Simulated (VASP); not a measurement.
# Rh (an interface model) in VASP: a series of runs

One crystal, Rh (an interface model), is run at these levels: PBE, PBE+D3(BJ); tasks: single point.

All numbers are computed with VASP 6.6.1; they aren't measurements. Logs are shortened: lines on timing, memory, paths and dates and some standing lists are left out, and cuts for length are marked.

## Step 1: The structure

The cell holds a interface, 11 atoms: a = 2.708 Å, b = 2.708 Å, c = 24.330 Å, α = 90.00°, β = 90.00°, γ = 120.00°.

The cell was built by a generator and needn't be a form met in nature.

## Step 2: Single point, PBE

Contents of INCAR:

```
  PREC = Accurate
  ENCUT = 520
  EDIFF = 1E-6
  ISMEAR = 1
  SIGMA = 0.1
  LREAL = False
  LASPH = True
  NELM = 80
  ALGO = Fast
  ISIF = 2
  LWAVE = False
  LCHARG = False
  GGA = PE
  KPAR = 4
```

Contents of KPOINTS:

```
Automatic mesh
0
Gamma
  6 6 1
```

Contents of POSCAR:

```
Rh                                      
1.0
    2.7076391100      0.0000000000      0.0000000000
   -1.3538195600      2.3448842800      0.0000000000
    0.0000000000      0.0000000000     24.3302319639
  Rh            
    11
Direct
     1.0000000000000000    1.0000000000000000    0.0003429105155540
     0.3333330000000032    0.6666669999999968    0.0910382434614385
     0.6666669999999968    0.3333330000000032    0.1817166707943924
     0.0000000000000000    0.0000000000000000    0.2727148950984512
     0.3333330000000032    0.6666669999999968    0.3636186160812589
     0.6666669999999968    0.3333330000000032    0.4545455299999972
     1.0000000000000000    0.0000000000000000    0.5454724439187425
     0.3333330000000032    0.6666669999999968    0.6363761649015500
     0.6666669999999968    0.3333330000000032    0.7273743892056090
     0.0000000000000000    0.0000000000000000    0.8180528165385630
     0.3333330000000032    0.6666669999999968    0.9087481494844476
```

Potentials or basis: VASP PAW PBE potentials, release 64 (Rh_pv).

Run with:

```sh
$ cat potpaw_PBE.64/Rh_pv/POTCAR > POTCAR
$ mpirun -np 4 vasp_std > vasp.out
```

OUTCAR:

```text
PREC = Accurate
   ENCUT = 520
   EDIFF = 1E-6
   ISMEAR = 1
   LREAL = False
   LASPH = True
   NELM = 80
   ISIF = 2
   GGA = PE

 ion  position               nearest neighbor table
   1  0.000  0.000  0.000-   2 2.70   2 2.70   2 2.70  11 2.72  11 2.72  11 2.72
   2  0.333  0.667  0.091-   3 2.70   3 2.70   3 2.70   1 2.70   1 2.70   1 2.70
   3  0.667  0.333  0.182-   2 2.70   2 2.70   2 2.70   4 2.71   4 2.71   4 2.71
   4  0.000  0.000  0.273-   5 2.71   5 2.71   5 2.71   3 2.71   3 2.71   3 2.71
   5  0.333  0.667  0.364-   4 2.71   4 2.71   4 2.71   6 2.71   6 2.71   6 2.71
   6  0.667  0.333  0.455-   5 2.71   7 2.71   5 2.71   7 2.71   7 2.71   5 2.71
   7  0.000  0.000  0.545-   8 2.71   8 2.71   8 2.71   6 2.71   6 2.71   6 2.71
   8  0.333  0.667  0.636-   7 2.71   7 2.71   7 2.71   9 2.71   9 2.71   9 2.71
   9  0.667  0.333  0.727-  10 2.70  10 2.70  10 2.70   8 2.71   8 2.71   8 2.71
  10  0.000  0.000  0.818-   9 2.70   9 2.70   9 2.70  11 2.70  11 2.70  11 2.70
  11  0.333  0.667  0.909-  10 2.70  10 2.70  10 2.70   1 2.72   1 2.72   1 2.72

  LATTYP: Found a hexagonal cell.
 ALAT       =     2.7076391100
 C/A-ratio  =     8.9857735745

  Lattice vectors:

 A1 = (   2.7076391100,   0.0000000000,   0.0000000000)
 A2 = (  -1.3538195600,   2.3448842800,   0.0000000000)
 A3 = (   0.0000000000,   0.0000000000,  24.3302319639)

Analysis of symmetry for initial positions (statically):
=====================================================================
 Subroutine PRICEL returns:
 Original cell was already a primitive cell.

 Routine SETGRP: Setting up the symmetry group for a
 hexagonal supercell.

 Subroutine GETGRP returns: Found 12 space group operations
 (whereof  6 operations were pure point group operations)
 out of a pool of 24 trial point group operations.

The static configuration has the point symmetry C_3v.
 The point group associated with its full space group is D_3d.

Analysis of symmetry for dynamics (positions and initial velocities):
=====================================================================
 Subroutine PRICEL returns:
 Original cell was already a primitive cell.

 Routine SETGRP: Setting up the symmetry group for a
 hexagonal supercell.

 Subroutine GETGRP returns: Found 12 space group operations
 (whereof  6 operations were pure point group operations)
 out of a pool of 24 trial point group operations.

The dynamic configuration has the point symmetry C_3v.
 The point group associated with its full space group is D_3d.

 Subroutine INISYM returns: Found 12 space group operations
 (whereof  6 operations are pure point group operations),
 and found     1 'primitive' translations

----------------------------------------------------------------------------------------

                                     Primitive cell

  volume of cell :     154.4751

  direct lattice vectors                    reciprocal lattice vectors
     2.707639110  0.000000000  0.000000000     0.369325438  0.213230139  0.000000000
    -1.353819560  2.344884280  0.000000000     0.000000000  0.426460277  0.000000000
     0.000000000  0.000000000 24.330231964     0.000000000  0.000000000  0.041101129

  length of vectors
     2.707639110  2.707639135 24.330231964     0.426460281  0.426460277  0.041101129

  position of ions in fractional coordinates (direct lattice)
     0.000000000  0.000000000  0.000342911
     0.333333000  0.666667000  0.091038243
     0.666667000  0.333333000  0.181716671
     0.000000000  0.000000000  0.272714895
     0.333333000  0.666667000  0.363618616
     0.666667000  0.333333000  0.454545530
     0.000000000  0.000000000  0.545472444
     0.333333000  0.666667000  0.636376165
     0.666667000  0.333333000  0.727374389
     0.000000000  0.000000000  0.818052817
     0.333333000  0.666667000  0.908748149

  ion indices of the primitive-cell ions
   primitive index   ion index
                 1           1
                 2           2
                 3           3
                 4           4
                 5           5
                 6           6
                 7           7
                 8           8
                 9           9
                10          10
                11          11

----------------------------------------------------------------------------------------

 KPOINTS: Automatic mesh

Automatic generation of k-mesh.
 Grid dimensions read from file:
 generate k-points for:    6    6    1

 Generating k-lattice:

  Cartesian coordinates                     Fractional coordinates (reciprocal lattice)
     0.061554240  0.035538357  0.000000000     0.166666667  0.000000000  0.000000000
     0.000000000  0.071076713  0.000000000     0.000000000  0.166666667  0.000000000
     0.000000000  0.000000000  0.041101129     0.000000000  0.000000000  1.000000000

  Length of vectors
     0.071076714  0.071076713  0.041101129

  Shift w.r.t. Gamma in fractional coordinates (k-lattice)
     0.000000000  0.000000000  0.000000000

 Subroutine IBZKPT returns following result:
 ===========================================

 Found      7 irreducible k-points:

 Following reciprocal coordinates:
            Coordinates               Weight
  0.000000  0.000000  0.000000      1.000000
  0.166667  0.000000  0.000000      6.000000
  0.333333  0.000000  0.000000      6.000000
  0.500000  0.000000  0.000000      3.000000
  0.166667  0.166667  0.000000      6.000000
  0.333333  0.166667  0.000000     12.000000
  0.333333  0.333333  0.000000      2.000000
   k-points           NKPTS =      7   k-points in BZ     NKDIM =      7   number of bands    NBANDS=     99
   number of dos      NEDOS =    301   number of ions     NIONS =     11
   total plane-waves  NPLWV =  76800
   dimension x,y,z NGX =    20 NGY =   20 NGZ =  192
   dimension x,y,z NGXF=    40 NGYF=   40 NGZF=  384
   ions per type =              11
   NGX,Y,Z   is equivalent  to a cutoff of  12.28, 12.28, 13.12 a.u.
   NGXF,Y,Z  is equivalent  to a cutoff of  24.56, 24.56, 26.24 a.u.
 SYSTEM =  unknown system
   PREC   = accura    normal or accurate (medium, high low for compatibility)
   ISTART =      0    job   : 0-new  1-cont  2-samecut
   ICHARG =      2    charge: 1-file 2-atom 10-const
   ISPIN  =      1    spin polarized calculation?
   LNONCOLLINEAR =      F non collinear calculations
   LSORBIT =      F    spin-orbit coupling
   LASPH  =      T    aspherical Exc in radial PAW
   ENCUT  =  520.0 eV  38.22 Ry    6.18 a.u.   5.03  5.03 45.24*2*pi/ulx,y,z
   NELM   =     80;   NELMIN=  2; NELMDL= -5     # of ELM steps
   EDIFF  = 0.1E-05   stopping-criterion for ELM
   LREAL  =      F    real-space projection
   EDIFFG = 0.1E-04   stopping-criterion for IOM
   NSW    =      0    number of steps for IOM
   IBRION =     -1    ionic relax: 0-MD 1-quasi-New 2-CG
   NFREE  =      0    steps in history (QN), initial steepest desc. (CG)
   ISIF   =      2    stress and relaxation
   ISYM   =      2    0-nonsym 1-usesym 2-fastsym
   POTIM  = 0.5000    time-step for ionic-motion
   TEBEG  =    0.0;   TEEND  =   0.0 temperature during run
   PSTRESS=    0.0 pullay stress
   NELECT =     165.0000    total number of electrons
   NUPDOWN=      -1.0000    fix difference up-down
   EMIN   =  10.00;   EMAX   =-10.00  energy-range for DOS
   EFERMI =   0.00;   METHOD = LEGACY
   ISMEAR =     1;   SIGMA  =   0.10  broadening in eV -4-tet -1-fermi 0-gaus
   EFERMI_NEDOS =   21; number of points for ismear=-14 and -15
   IALGO  =     68    algorithm
   IMIX   =      4    mixing-type and parameters
     AMIX     =   0.40;   BMIX     =  1.00
     AMIX_MAG =   1.60;   BMIX_MAG =  1.00
  volume/ion in A,a.u.               =      14.04        94.77
  Fermi-wavevector in a.u.,A,eV,Ry     =   1.673465  3.162391 38.102918  2.800486
  Thomas-Fermi vector in A             =   2.758432
   LORBIT       =      0    0 simple, 1 ext, 2 COOP (PROOUT), +10 PAW based schemes
   GGA     = PE    functional components
   LHFCALC =     F    Hartree Fock is set to
   AEXX    =    0.0000 exact exchange contribution
   IVDW    =     0    specifies the selected vdW correction
   LEPSILON=     F    determine dielectric tensor
   LRPA    =     F    only Hartree local field effects (RPA)
 non-spin polarized calculation
 RMM-DIIS sequential band-by-band and
 Methfessel and Paxton  Order N= 1 SIGMA  =   0.10
  energy-cutoff  :      520.00
  volume of cell :      154.48
 maximum number of plane-waves:      4185
   NGX = 11   NGY = 11   NGZ = 91

 number of electron     164.9999996 magnetization

 Free energy of the ion-electron system (eV)
  ---------------------------------------------------
  ext. energy  EPLUGINS =         0.00000000
  ---------------------------------------------------
  free energy    TOTEN  =       -79.43552338 eV

  energy without entropy =      -79.43382658  energy(sigma->0) =      -79.43495778

 E-fermi :  11.4306     XC(G=0): -13.8963

 val. band max:       11.4028229770   @ k =   0.3333   0.0000   0.0000
 cond. band min:      11.4338106527   @ k =   0.3333   0.0000   0.0000
 fundamental gap:      0.0309876756
 Fermi energy:        11.4306212943

 k-point     1 :       0.0000    0.0000    0.0000
  band No.  band energies     occupation
      1     -35.5384      2.00000
      2     -35.5226      2.00000
      3     -35.4358      2.00000
      4     -35.4201      2.00000
      5     -35.2598      2.00000
      6     -35.2531      2.00000
[... 86 lines left out ...]
     93      11.5729     -0.06182
     94      11.8846     -0.00000

 k-point     2 :       0.1667    0.0000    0.0000
  band No.  band energies     occupation
      1     -35.4848      2.00000
      2     -35.4693      2.00000
      3     -35.4049      2.00000
      4     -35.3879      2.00000
      5     -35.2674      2.00000
      6     -35.2612      2.00000
[... 571 lines left out ...]
     93      18.2518      0.00000
     94      18.2518      0.00000
 [bands above 94 left out]

------------------------ aborting loop because EDIFF is reached ----------------------------------------

  FORCE on cell =-STRESS in cart. coord.  units (eV):
  Direction    XX          YY          ZZ          XY          YZ          ZX
  --------------------------------------------------------------------------------------
  -------------------------------------------------------------------------------------
  Total        2.3664674      2.3664675     -2.8014915     -0.0000000      0.0000000     -0.0000000
  in kB       24.5444144     24.5444149    -29.0563758     -0.0000001      0.0000000     -0.0000000
  external PRESSURE =       6.6774845 kB  Pullay stress =       0.0000000 kB

 VOLUME and BASIS-vectors are now :
 -----------------------------------------------------------------------------
  energy-cutoff  :      520.00
  volume of cell :      154.48
      direct lattice vectors                 reciprocal lattice vectors
     2.707639110  0.000000000  0.000000000     0.369325438  0.213230139  0.000000000
    -1.353819560  2.344884280  0.000000000     0.000000000  0.426460277  0.000000000
     0.000000000  0.000000000 24.330231964     0.000000000  0.000000000  0.041101129

 POSITION                                       TOTAL-FORCE (eV/Angst)
 -----------------------------------------------------------------------------------
      0.00000      0.00000      0.00834        -0.000000     -0.000000     -0.089573
     -0.00000      1.56326      2.21498        -0.000000      0.000000      0.002041
      1.35382      0.78163      4.42121        -0.000000      0.000000      0.033116
      0.00000      0.00000      6.63522         0.000000     -0.000000     -0.008874
     -0.00000      1.56326      8.84693        -0.000000      0.000000     -0.025540
      1.35382      0.78163     11.05920         0.000000      0.000000      0.000000
      0.00000      0.00000     13.27147         0.000000     -0.000000      0.025540
     -0.00000      1.56326     15.48318        -0.000000      0.000000      0.008874
      1.35382      0.78163     17.69719         0.000000     -0.000000     -0.033116
      0.00000      0.00000     19.90341         0.000000      0.000000     -0.002041
     -0.00000      1.56326     22.11005         0.000000      0.000000      0.089573
 -----------------------------------------------------------------------------------
    total drift:                                0.001363     -0.000787      0.000441

  FREE ENERGIE OF THE ION-ELECTRON SYSTEM (eV)
  ---------------------------------------------------
  free  energy   TOTEN  =       -79.4355233794 eV

  energy  without entropy=      -79.4338265782  energy(sigma->0) =      -79.43495778
```

Run time: 73 s. Hardware: 4 MPI ranks of Intel Xeon Platinum 8488C (Sapphire Rapids), shared host; peak memory 0.29 GiB.

What came out:

```
Free energy            : -79.4355 eV
Pressure               : 0.7 GPa
Largest force          : 0.090 eV/Å
Band gap on the k mesh : none (metal or under the smearing width)
```

Forces in eV/Å, atoms in the order of the input:
```
Rh   0.000  0.000 -0.090
Rh   0.000  0.000  0.002
Rh   0.000  0.000  0.033
Rh   0.000  0.000 -0.009
Rh   0.000  0.000 -0.026
Rh   0.000  0.000  0.000
Rh   0.000  0.000  0.026
Rh   0.000  0.000  0.009
Rh   0.000  0.000 -0.033
Rh   0.000  0.000 -0.002
Rh   0.000  0.000  0.090
```

Levels at points of the mesh, in eV from the Fermi level:
```
           k point  band 82  band 83  band 84  band 85  band 86  band 87
(0.00, 0.00, 0.00)    -0.89    -0.89    -0.89    -0.89    -0.51    -0.51
(0.50, 0.00, 0.00)     0.77     0.80     0.84     0.84     0.91     0.94
```

Caveat: the k mesh is coarse (spacing up to 0.45 Å⁻¹), so the values aren't converged.

## Step 3: Single point, PBE+D3(BJ)

INCAR: that of step 2 with these lines changed.

```diff
@@ -13,2 +13,3 @@
   GGA = PE
+  IVDW = 12
   KPAR = 4
```

Contents of KPOINTS:

```
Automatic mesh
0
Gamma
  20 20 4
```

POSCAR is that of step 2.

Potentials or basis: VASP PAW PBE potentials, release 64 (Rh_pv).

Run with:

```sh
$ cat potpaw_PBE.64/Rh_pv/POTCAR > POTCAR
$ mpirun -np 4 vasp_std > vasp.out
```

It took 14 min on 4 MPI ranks of Intel Xeon Platinum 8488C (Sapphire Rapids), shared host; peak memory 1.4 GiB.

It converged, with:

- Free energy: -86.7342 eV
- Pressure: -7.4 GPa
- Largest force: 0.008 eV/Å
- Band gap on the k mesh: none (metal or under the smearing width)
- Dispersion energy per atom: -0.633 eV

Forces on the atoms (eV/Å):
```
Rh   0.000  0.000  0.001
Rh   0.000  0.000  0.008
Rh   0.000  0.000  0.007
Rh   0.000  0.000 -0.002
Rh   0.000  0.000 -0.002
Rh   0.000  0.000  0.000
Rh   0.000  0.000  0.002
Rh   0.000  0.000  0.002
Rh   0.000  0.000 -0.007
Rh   0.000  0.000 -0.008
Rh   0.000  0.000 -0.001
```

Stress tensor (GPa, compression positive):
```
-7.32  0.00  0.00
 0.00 -7.32  0.00
 0.00  0.00 -7.55
```

Levels at points of the mesh, in eV from the Fermi level:
```tsv
k point	band 79	band 80	band 81	band 82	band 83	band 84
(0.00, 0.00, 0.00)	-1.03	-1.02	-1.02	-0.97	-0.97	-0.97
(0.50, 0.00, 0.00)	0.58	0.59	0.64	0.65	0.72	0.72
(0.00, 0.00, 0.50)	-1.03	-1.03	-0.98	-0.98	-0.85	-0.85
(0.50, 0.00, 0.50)	0.57	0.61	0.62	0.68	0.69	0.75
```

## Step 4: Single point, PBE

Contents of INCAR:

```
  PREC = Accurate
  ENCUT = 520
  EDIFF = 1E-6
  ISMEAR = 0
  SIGMA = 0.6
  LREAL = False
  LASPH = True
  NELM = 80
  ALGO = Fast
  ISIF = 2
  LWAVE = False
  LCHARG = False
  GGA = PE
  KPAR = 4
```

KPOINTS is that of step 3.

POSCAR is that of step 3.

Run with:

```sh
$ cat potpaw_PBE.64/Rh_pv/POTCAR > POTCAR
$ mpirun -np 4 vasp_std > vasp.out
```

Wall time 15 min (4 MPI ranks of Intel Xeon Platinum 8488C (Sapphire Rapids), shared host); peak memory 1.4 GiB.

The run converged. Its results:

```
Free energy            : -81.2128 eV
Pressure               : 2.8 GPa
Largest force          : 0.105 eV/Å
Band gap on the k mesh : none (metal or under the smearing width)
```

Forces in eV/Å, atoms in the order of the input:
```
Rh   0.000  0.000 -0.105
Rh   0.000  0.000 -0.040
Rh   0.000  0.000  0.046
Rh   0.000  0.000 -0.004
Rh   0.000  0.000  0.002
Rh   0.000  0.000  0.000
Rh   0.000  0.000 -0.002
Rh   0.000  0.000  0.004
Rh   0.000  0.000 -0.046
Rh   0.000  0.000  0.040
Rh   0.000  0.000  0.105
```

Stress tensor (GPa, compression positive):
```
3.02 0.00 0.00
0.00 3.02 0.00
0.00 0.00 2.38
```

Levels at points of the mesh, in eV from the Fermi level:
```
           k point  band 78  band 79  band 80  band 81  band 82  band 83
(0.00, 0.00, 0.00)    -0.99    -0.99    -0.97    -0.97    -0.93    -0.93
(0.50, 0.00, 0.00)     0.60     0.63     0.63     0.69     0.70     0.76
(0.00, 0.00, 0.50)    -1.00    -0.98    -0.98    -0.94    -0.94    -0.80
(0.50, 0.00, 0.50)     0.61     0.61     0.66     0.66     0.73     0.73
```

## Step 5: Overview

```tsv
level	k mesh	smearing	mesh quality	gap on the mesh (eV)	pressure (GPa)	largest force (eV/Å)
PBE	6 × 6 × 1	methfessel-paxton 0.1 eV	coarse	none	0.7	0.09
PBE+D3(BJ)	20 × 20 × 4	methfessel-paxton 0.1 eV	not flagged	none	-7.4	0.01
PBE	20 × 20 × 4	gaussian 0.6 eV	not flagged	none	2.8	0.11
```

Alike in all rows: task single point; potentials or basis VASP PAW PBE potentials, release 64 (Rh_pv); no spin polarisation; cell as given; cutoff (eV) 520.

Caveats: some runs use coarse meshes.

Absolute energies hang on the potentials; compare differences alone.

The «fundamental gap» in VASP's log is the distance between the sampled levels on either side of the Fermi energy, which even a metal has on a finite mesh.

A closer look at the VASP input:

There is a warning in the output of one of the VASP runs behind these results (Rh, PBE, 20×20×4 mesh):

```
Your highest band is occupied at some k-points! Unless you are
performing a calculation for an insulator or semiconductor, without
unoccupied bands, you have included TOO FEW BANDS!! Please increase
the parameter NBANDS in file INCAR to ensure that the highest band
is unoccupied at all k-points. It is always recommended to include
a few unoccupied bands to accelerate the convergence of
molecular-dynamics runs (even for insulators or semiconductors),
since the presence of unoccupied bands improves wavefunction
prediction and helps to suppress 'band-crossings'.
```

With 99 bands the highest one wasn't always empty. A run without an empty band can't tell whether further states should be occupied, and if they should, its results are off.

The run was repeated with this line in the INCAR, and nothing else changed:

```
NBANDS = 139
```

The warning no longer appears.

|  | first run | second run |
| --- | --- | --- |
| energy per atom, σ → 0 (eV) | -7.2506 | -7.2506 |
| pressure (GPa) | 2.81 | 2.81 |
| largest force on an atom (eV/Å) | 0.105 | 0.105 |

Here the values hardly move, which could only be known by checking.

Both runs used VASP 6.6.1, the later one in a build with local bug fixes. The second took 169 min on one core of an Intel Xeon Platinum 8375C, on a shared host.
